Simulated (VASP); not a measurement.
# Al16H (a cell with a defect) in VASP: single point with PBE

Aim: the single point of Al16H (a cell with a defect) with PBE.

Program: VASP 6.6.1. These are calculated values, not measurements. Logs are shortened: lines on timing, memory, paths and dates and some standing lists are left out, and cuts for length are marked.

## (1) The cell of the first run

The cell holds a defect, 17 atoms: a = 7.156 Å, b = 7.156 Å, c = 7.156 Å, α = 109.47°, β = 109.47°, γ = 109.47°.

## (2) Single point, PBE

INCAR reads:

```
ALGO     = Normal         # electronic algorithm
EDIFF    = 1E-6           # SCF threshold, eV
ENCUT    = 400            # plane-wave cutoff, eV
GGA      = PE             # functional
GGA_COMPAT= F            
ISIF     = 2              # what is computed and relaxed
ISMEAR   = -1             # smearing method
LASPH    = T              # aspherical terms in the spheres
LCHARG   = F              # write CHGCAR
LREAL    = F              # projectors in reciprocal space
LWAVE    = F              # write WAVECAR
NBANDS   = 38             # bands
NELM     = 120            # most SCF steps
PREC     = Accurate       # precision mode
SIGMA    = 1.0            # smearing width, eV
```

KPOINTS reads:

```
k-points
0
Gamma
  3 3 3
```

POSCAR reads:

```
Al16H
1.0
   -4.1315519100      4.1315519100      4.1315519100
    4.1315519100     -4.1315519100      4.1315519100
    4.1315519100      4.1315519100     -4.1315519100
Al H
16 1
Direct
   -0.0178555368     -0.0188901431     -0.0187178843
   -0.0006134234      0.2493552443      0.7537198163
    0.0054743040      0.5004236526      0.5006371738
   -0.0005428546      0.7533772150      0.2496018098
    0.2505852233     -0.0016181629      0.7537729262
    0.2505246615      0.2494107306      0.5182958807
    0.2505570257      0.5176374474      0.2496557296
    0.2504717965      0.7533936026     -0.0013791434
    0.5014407928      0.0044528649      0.5007044612
    0.5186128202      0.2493709608      0.2495785948
    0.5016028460      0.5005491679      0.0047958259
    0.4954091531      0.7453378065      0.7456929232
    0.7546390811     -0.0015311832      0.2497709625
    0.7544902162      0.2493917513     -0.0013713384
    0.7465065834      0.4943716575      0.7457122340
    0.7465396613      0.7454211668      0.4945768590
    0.2503440547      0.2493977214      0.2502227415
```

Potentials or basis: VASP PAW PBE potentials, release 64 (Al, H).

On the command line:

```console
$ cat potpaw_PBE.64/Al/POTCAR potpaw_PBE.64/H/POTCAR > POTCAR
$ mpirun -np 1 vasp_std > vasp.out
```

OUTCAR:

```text
EDIFF = 1E-6
   ENCUT = 400
   GGA = PE
   ISIF = 2
   ISMEAR = -1
   LASPH = T
   LREAL = F
   NELM = 120
   PREC = Accurate

 ion  position               nearest neighbor table
   1  0.982  0.981  0.981-  17 1.92  16 2.84  12 2.84  15 2.84   2 2.90  14 2.90   5 2.90  13 2.90
                             8 2.90   4 2.90  10 3.13   7 3.13   6 3.14
   2  0.999  0.249  0.754-   6 2.84  14 2.86   1 2.90   7 2.90  15 2.91   9 2.91   5 2.93  11 2.93
                            16 2.94  13 2.94   8 2.95   3 2.95
   3  0.005  0.500  0.501-  10 2.85  12 2.86   7 2.90   6 2.90   5 2.91   8 2.91  13 2.93  14 2.93
                            16 2.94   4 2.95  15 2.95   2 2.95
   4  0.999  0.753  0.250-   7 2.85  13 2.86   1 2.90   6 2.90  11 2.91  16 2.91   9 2.93   8 2.93
                            15 2.94  14 2.95   3 2.95   5 2.95
   5  0.251  0.998  0.754-   6 2.84   8 2.86  10 2.90   1 2.90  12 2.91   3 2.91  11 2.93   2 2.93
                            14 2.94   9 2.94  16 2.95   4 2.95
   6  0.251  0.249  0.518-  17 1.92  11 2.84   5 2.84   2 2.84   9 2.90  13 2.90  12 2.90  15 2.90
                             4 2.90   3 2.90  10 3.14   7 3.14   1 3.14
   7  0.251  0.518  0.250-  17 1.92   8 2.84   9 2.85   4 2.85  11 2.90   2 2.90  16 2.90  12 2.90
                             3 2.90  14 2.90  10 3.13   1 3.13   6 3.14
   8  0.250  0.753  0.999-   7 2.84   5 2.86  10 2.90   1 2.90  12 2.91   3 2.91   4 2.93   9 2.93
                            15 2.95  11 2.95   2 2.95  13 2.95
   9  0.501  0.004  0.501-   7 2.85  15 2.86   6 2.90  10 2.90  14 2.91   2 2.91   4 2.93   8 2.93
                             5 2.94  12 2.95  16 2.95  13 2.95
  10  0.519  0.249  0.250-  17 1.92  14 2.85   3 2.85  13 2.85   5 2.90  11 2.90   8 2.90  16 2.90
                             9 2.90  15 2.90   7 3.13   1 3.13   6 3.14
  11  0.502  0.501  0.005-   6 2.84  16 2.86   7 2.90  10 2.90   4 2.91  13 2.91   5 2.93   2 2.93
                            12 2.94   8 2.95  15 2.95  14 2.95
  12  0.495  0.745  0.746-   1 2.84   3 2.86   6 2.90   7 2.90   8 2.91   5 2.91  15 2.93  16 2.93
                            11 2.94  14 2.95  13 2.95   9 2.95
  13  0.755  0.998  0.250-  10 2.85   4 2.86   6 2.90   1 2.90  16 2.91  11 2.91   3 2.93  14 2.93
                             2 2.94  12 2.95   9 2.95   8 2.95
  14  0.754  0.249  0.999-  10 2.85   2 2.86   1 2.90   7 2.90  15 2.91   9 2.91   3 2.93  13 2.93
                             5 2.94   4 2.95  11 2.95  12 2.95
  15  0.747  0.494  0.746-   1 2.84   9 2.86   6 2.90  10 2.90  14 2.91   2 2.91  12 2.93  16 2.93
                             4 2.94   8 2.95  11 2.95   3 2.95
  16  0.747  0.745  0.495-   1 2.84  11 2.86   7 2.90  10 2.90  13 2.91   4 2.91  15 2.93  12 2.93
                             3 2.94   2 2.94   5 2.95   9 2.95
  17  0.250  0.249  0.250-   6 1.92   7 1.92   1 1.92  10 1.92

  LATTYP: Found a body centered cubic cell.
 ALAT       =     8.2631038200

  Lattice vectors:

 A1 = (  -4.1315519100,   4.1315519100,   4.1315519100)
 A2 = (   4.1315519100,  -4.1315519100,   4.1315519100)
 A3 = (   4.1315519100,   4.1315519100,  -4.1315519100)

Analysis of symmetry for initial positions (statically):
=====================================================================
 Subroutine PRICEL returns:
 Original cell was already a primitive cell.

 Routine SETGRP: Setting up the symmetry group for a
 body centered cubic supercell.

 Subroutine GETGRP returns: Found  1 space group operations
 (whereof  1 operations were pure point group operations)
 out of a pool of 48 trial point group operations.

The static configuration has the point symmetry C_1 .

Analysis of symmetry for dynamics (positions and initial velocities):
=====================================================================
 Subroutine PRICEL returns:
 Original cell was already a primitive cell.

 Routine SETGRP: Setting up the symmetry group for a
 body centered cubic supercell.

 Subroutine GETGRP returns: Found  1 space group operations
 (whereof  1 operations were pure point group operations)
 out of a pool of 48 trial point group operations.

The dynamic configuration has the point symmetry C_1 .

 Subroutine INISYM returns: Found  1 space group operations
 (whereof  1 operations are pure point group operations),
 and found     1 'primitive' translations

----------------------------------------------------------------------------------------

                                     Primitive cell

  volume of cell :     282.0978
[... 60 lines left out ...]
     0.040339967  0.000000000  0.040339967     0.000000000  0.333333333  0.000000000
     0.040339967  0.040339967  0.000000000     0.000000000  0.000000000  0.333333333

  Length of vectors
     0.057049328  0.057049328  0.057049328

  Shift w.r.t. Gamma in fractional coordinates (k-lattice)
     0.000000000  0.000000000  0.000000000

 Subroutine IBZKPT returns following result:
 ===========================================

 Found     14 irreducible k-points:

 Following reciprocal coordinates:
            Coordinates               Weight
  0.000000  0.000000  0.000000      1.000000
  0.333333  0.000000  0.000000      2.000000
  0.000000  0.333333  0.000000      2.000000
  0.000000  0.000000  0.333333      2.000000
  0.333333  0.000000 -0.333333      2.000000
  0.333333 -0.333333  0.000000      2.000000
  0.000000  0.333333 -0.333333      2.000000
  0.333333  0.333333  0.000000      2.000000
  0.000000  0.333333  0.333333      2.000000
  0.333333  0.000000  0.333333      2.000000
 -0.333333 -0.333333 -0.333333      2.000000
 -0.333333  0.333333  0.333333      2.000000
  0.333333 -0.333333  0.333333      2.000000
  0.333333  0.333333 -0.333333      2.000000
   k-points           NKPTS =     14   k-points in BZ     NKDIM =     14   number of bands    NBANDS=     38
   number of dos      NEDOS =    301   number of ions     NIONS =     17
   total plane-waves  NPLWV = 110592
   dimension x,y,z NGX =    48 NGY =   48 NGZ =   48
   dimension x,y,z NGXF=    96 NGYF=   96 NGZF=   96
   ions per type =              16   1
   NGX,Y,Z   is equivalent  to a cutoff of  11.15, 11.15, 11.15 a.u.
   NGXF,Y,Z  is equivalent  to a cutoff of  22.30, 22.30, 22.30 a.u.
 SYSTEM =  unknown system
   PREC   = accura    normal or accurate (medium, high low for compatibility)
   ISTART =      0    job   : 0-new  1-cont  2-samecut
   ICHARG =      2    charge: 1-file 2-atom 10-const
   ISPIN  =      1    spin polarized calculation?
   LNONCOLLINEAR =      F non collinear calculations
   LSORBIT =      F    spin-orbit coupling
   LASPH  =      T    aspherical Exc in radial PAW
   ENCUT  =  400.0 eV  29.40 Ry    5.42 a.u.  11.67 11.67 11.67*2*pi/ulx,y,z
   NELM   =    120;   NELMIN=  2; NELMDL= -5     # of ELM steps
   EDIFF  = 0.1E-05   stopping-criterion for ELM
   LREAL  =      F    real-space projection
   EDIFFG = 0.1E-04   stopping-criterion for IOM
   NSW    =      0    number of steps for IOM
   IBRION =     -1    ionic relax: 0-MD 1-quasi-New 2-CG
   NFREE  =      0    steps in history (QN), initial steepest desc. (CG)
   ISIF   =      2    stress and relaxation
   ISYM   =      2    0-nonsym 1-usesym 2-fastsym
   POTIM  = 0.5000    time-step for ionic-motion
   TEBEG  =    0.0;   TEEND  =   0.0 temperature during run
   PSTRESS=    0.0 pullay stress
   NELECT =      49.0000    total number of electrons
   NUPDOWN=      -1.0000    fix difference up-down
   EMIN   =  10.00;   EMAX   =-10.00  energy-range for DOS
   EFERMI =   0.00;   METHOD = LEGACY
   ISMEAR =    -1;   SIGMA  =   1.00  broadening in eV -4-tet -1-fermi 0-gaus
   EFERMI_NEDOS =   21; number of points for ismear=-14 and -15
   IALGO  =     38    algorithm
   IMIX   =      4    mixing-type and parameters
     AMIX     =   0.40;   BMIX     =  1.00
     AMIX_MAG =   1.60;   BMIX_MAG =  1.00
  volume/ion in A,a.u.               =      16.59       111.98
  Fermi-wavevector in a.u.,A,eV,Ry     =   0.913427  1.726126 11.351995  0.834348
  Thomas-Fermi vector in A             =   2.037937
   LORBIT       =      0    0 simple, 1 ext, 2 COOP (PROOUT), +10 PAW based schemes
   GGA     = PE    functional components
   LHFCALC =     F    Hartree Fock is set to
   AEXX    =    0.0000 exact exchange contribution
   IVDW    =     0    specifies the selected vdW correction
   LEPSILON=     F    determine dielectric tensor
   LRPA    =     F    only Hartree local field effects (RPA)
 non-spin polarized calculation
  energy-cutoff  :      400.00
  volume of cell :      282.10
 maximum number of plane-waves:      5147
 NGX is ok and might be reduce to    48
   NGX = 23   NGY = 23   NGZ = 23

 number of electron      48.9999999 magnetization

 Free energy of the ion-electron system (eV)
  ---------------------------------------------------
  ext. energy  EPLUGINS =         0.00000000
  ---------------------------------------------------
  free energy    TOTEN  =       -73.35241214 eV

  energy without entropy =      -52.43399900  energy(sigma->0) =      -62.89320557

 E-fermi :   7.3389     XC(G=0):  -9.9985

 val. band max:        6.9269852327   @ k =   0.0000   0.0000   0.0000
 cond. band min:       7.5925962717   @ k =   0.3333   0.0000   0.0000
 fundamental gap:      0.6656110390
 Fermi energy:         7.3388959709

 k-point     1 :       0.0000    0.0000    0.0000
  band No.  band energies     occupation
      1      -3.5403      1.99996
      2      -0.7063      1.99936
      3       0.8152      1.99707
      4       0.8168      1.99706
      5       0.8177      1.99706
      6       0.8779      1.99688
[... 535 lines left out ...]
     35      10.0079      0.12966
     36      10.2133      0.10687
 [bands above 36 left out]

------------------------ aborting loop because EDIFF is reached ----------------------------------------

  FORCE on cell =-STRESS in cart. coord.  units (eV):
  Direction    XX          YY          ZZ          XY          YZ          ZX
  --------------------------------------------------------------------------------------
  -------------------------------------------------------------------------------------
  Total        1.0030602      0.9783950      0.9945249      0.0071949     -0.0059883     -0.0124870
  in kB        5.6968913      5.5568051      5.6484153      0.0408634     -0.0340107     -0.0709202
  external PRESSURE =       5.6340372 kB  Pullay stress =       0.0000000 kB

 VOLUME and BASIS-vectors are now :
 -----------------------------------------------------------------------------
  energy-cutoff  :      400.00
  volume of cell :      282.10
      direct lattice vectors                 reciprocal lattice vectors
    -4.131551910  4.131551910  4.131551910     0.000000000  0.121019900  0.121019900
     4.131551910 -4.131551910  4.131551910     0.121019900  0.000000000  0.121019900
     4.131551910  4.131551910 -4.131551910     0.121019900  0.121019900  0.000000000

 POSITION                                       TOTAL-FORCE (eV/Angst)
 -----------------------------------------------------------------------------------
      4.04994      4.05849      4.05707        -0.009175     -0.005608     -0.009305
      0.01524      6.21283      2.04521         0.002449     -0.005113     -0.001365
      4.11332      0.02350      0.02174         0.004523      0.004430      0.002816
      0.01455      2.04793      6.21068         0.003996     -0.003006     -0.004043
      6.20381      0.02469      2.04592        -0.003735      0.003430     -0.004632
      2.13676      2.14597     -0.07586         0.009214      0.007197     -0.008645
[... 9 lines left out ...]
      2.03875      2.04799      4.12074        -0.002206     -0.002998      0.001920
      1.02990      1.03772      1.03090        -0.003981     -0.002189      0.002988
 -----------------------------------------------------------------------------------
    total drift:                               -0.000020     -0.000009     -0.000005

  FREE ENERGIE OF THE ION-ELECTRON SYSTEM (eV)
  ---------------------------------------------------
  free  energy   TOTEN  =       -73.3524121373 eV

  energy  without entropy=      -52.4339990033  energy(sigma->0) =      -62.89320557
```

It took 4.5 min on 1 thread of Intel Xeon (Emerald Rapids), shared host; peak memory 0.34 GiB.

What came out:

```
Free energy            : -73.3524 eV
Pressure               : 0.6 GPa
Largest force          : 0.017 eV/Å
Band gap on the k mesh : zero (an odd number of electrons rules out a gap without spin polarisation)
```

Forces on the atoms (eV/Å):
```
Al  -0.009 -0.006 -0.009
Al   0.002 -0.005 -0.001
Al   0.005  0.004  0.003
Al   0.004 -0.003 -0.004
Al  -0.004  0.003 -0.005
Al   0.009  0.007 -0.009
Al   0.011 -0.008  0.009
Al  -0.003 -0.003  0.004
Al   0.001  0.005  0.004
Al  -0.009  0.011  0.009
Al   0.003  0.004  0.003
Al   0.004 -0.005 -0.002
Al  -0.002  0.001 -0.006
Al  -0.001 -0.004  0.001
Al  -0.004  0.003 -0.002
Al  -0.002 -0.003  0.002
H   -0.004 -0.002  0.003
```

Caveat: the highest band isn't always empty, so the run may have too few bands; so wide a smearing shifts energies and pressures.

The gap in the log of VASP goes by the Fermi energy; the results here count the filled bands.

Follow-up:

There is a warning in the output of the VASP run above:

```
Your highest band is occupied at some k-points! Unless you are
performing a calculation for an insulator or semiconductor, without
unoccupied bands, you have included TOO FEW BANDS!! Please increase
the parameter NBANDS in file INCAR to ensure that the highest band
is unoccupied at all k-points. It is always recommended to include
a few unoccupied bands to accelerate the convergence of
molecular-dynamics runs (even for insulators or semiconductors),
since the presence of unoccupied bands improves wavefunction
prediction and helps to suppress 'band-crossings'.
```

With 38 bands the highest one wasn't always empty. A run without an empty band can't tell whether further states should be occupied, and if they should, its results are off.

So the calculation was run again with this line in the INCAR, and nothing else changed:

```
NBANDS = 54
```

The warning no longer appears.

|  | first run | second run |
| --- | --- | --- |
| energy per atom, σ → 0 (eV) | -3.6996 | -3.6774 |
| pressure (GPa) | 0.56 | 0.98 |
| largest force on an atom (eV/Å) | 0.017 | 0.005 |

With the change the energy per atom rises by 0.0222 eV and the pressure rises by 0.42 GPa. As far as this setting goes, the second run's values are the better ones. The other settings and the input cell are as before, and weren't tested.

Both runs used VASP 6.6.1, the later one in a build with local bug fixes that don't change this comparison. The second took 170 s on one core of an Intel Xeon 6975P-C, on a shared host.
